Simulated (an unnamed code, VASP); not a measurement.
# Si5C in VASP and in the unnamed code

Contents of INCAR:

```
ALGO = Normal
EDIFF = 1E-6
EDIFFG = -0.04
ENCUT = 600
GGA = PE
IBRION = 2
ISIF = 3
ISMEAR = 0
LASPH = True
LCHARG = False
LREAL = False
LWAVE = False
NELM = 80
NSW = 90
PREC = Accurate
SIGMA = 0.1
```

The input KPOINTS:

```
k-points
0
Gamma
  6 6 2
```

File POSCAR:

```
Si5C
1.0
    2.7558119000      0.0000000000      0.0000000000
    0.0000000000      2.7558119000      0.0000000000
    0.0000000000      0.0000000000     11.6919196900
Si C
5 1
Direct
    0.5000000000      0.5000000000      0.1666666700
    0.0000000000      0.0000000000      0.3333333300
    0.5000000000      0.5000000000      0.5000000000
    0.0000000000      0.0000000000      0.6666666700
    0.5000000000      0.5000000000      0.8333333300
    0.0000000000      0.0000000000      0.0000000000
```

Input for the unnamed code:

```yaml
crystal:
  lattice:
    - [2.7558119, 0.0, 0.0]
    - [0.0, 2.7558119, 0.0]
    - [0.0, 0.0, 11.69191969]
  atoms:
    - { symbol: Si, position: [0.5, 0.5, 0.16666667] }
    - { symbol: Si, position: [0.0, 0.0, 0.33333333] }
    - { symbol: Si, position: [0.5, 0.5, 0.5] }
    - { symbol: Si, position: [0.0, 0.0, 0.66666667] }
    - { symbol: Si, position: [0.5, 0.5, 0.83333333] }
    - { symbol: C, position: [0.0, 0.0, 0.0] }
basis:
  ecutwfc: 420
kpoints:
  mp_grid: { grid: [6, 6, 2] }
hamiltonian:
  xc: pbe
scf:
  occupations: { method: gaussian, width: 0.1 }
  lower_state_search: "off"
output:
  forces: true
  stress: true
  eigenvalues: true
relax:
  adjacent_minimum: "off"
  f_tol: 0.04
  max_steps: 70
  cell: { stress_tol: 0.4 }
```

Alike in both runs: task relaxation of cell and atoms; functional PBE; k mesh 6 × 6 × 2; occupations gaussian, width 0.1 eV; no spin polarisation.

```csv
,VASP,unnamed code
version,VASP 6.6.1,unnamed code
potentials or method,"VASP PAW PBE potentials, release 64 (Si, C)","scalar-relativistic, plane waves, PAW"
plane-wave cutoff (eV),600,420
valence electrons in the cell,24,24
```

```csv
,VASP,unnamed code,unnamed code less VASP
"gap on the k mesh at the Fermi level, each at its own relaxed structure (eV)",none,none,-
relaxed volume (Å³/atom),12.56,12.79,+0.233
relaxed length of the cell vector where the two differ most in proportion (Å),9.227,10.416,+1.1888
```

A gap of «none» marks a metal or a gap that the smearing closes. One of these differences is far larger than is usual between the two programs; its cause wasn't traced.

The k mesh is coarse, so the values compare programs but aren't converged. Noted on VASP's run: the volume moved by over 15 %; too few bands were computed for a metal, which may touch its energy and stress.

How long it took:

- unnamed code: 53 s of wall time on 1 thread of an Intel Xeon at 2.5 GHz (Skylake/Cascade Lake), started by `dft run input.yaml --threads 1 --pin off --max-ram 2560MiB --backend cpu --events-out ev --progress --plain --runs-dir out`.

Each time is that of a single run on a shared host, so it is rough. The unnamed code's time covers its whole relaxation, of 10 steps. The unnamed code was a development build.

Refining the calculation:

The output of the VASP run above holds a warning:

```
Your highest band is occupied at some k-points! Unless you are
performing a calculation for an insulator or semiconductor, without
unoccupied bands, you have included TOO FEW BANDS!! Please increase
the parameter NBANDS in file INCAR to ensure that the highest band
is unoccupied at all k-points. It is always recommended to include
a few unoccupied bands to accelerate the convergence of
molecular-dynamics runs (even for insulators or semiconductors),
since the presence of unoccupied bands improves wavefunction
prediction and helps to suppress 'band-crossings'.
```

With 16 bands the highest one wasn't always empty. A run without an empty band can't tell whether further states should be occupied, and if they should, its results are off.

The run was repeated with this line in the INCAR, and nothing else changed:

```
NBANDS = 23
```

The warning no longer appears.

|  | first run | second run |
| --- | --- | --- |
| energy per atom, σ → 0 (eV) | -5.1241 | -5.1272 |
| relaxed volume per atom (Å³) | 12.56 | 12.54 |
| relaxed length of the third cell vector (Å) | 9.227 | 9.229 |

With the change the energy per atom falls by 0.0031 eV. As far as this setting goes, the second run's values are the better ones. But the second run ends far from its input cell, whose plane waves it kept, so it should be relaxed again from there. The other settings and the input cell are as before, and weren't tested.

Both runs used VASP 6.6.1, the later one in a build with local bug fixes that don't change this comparison.
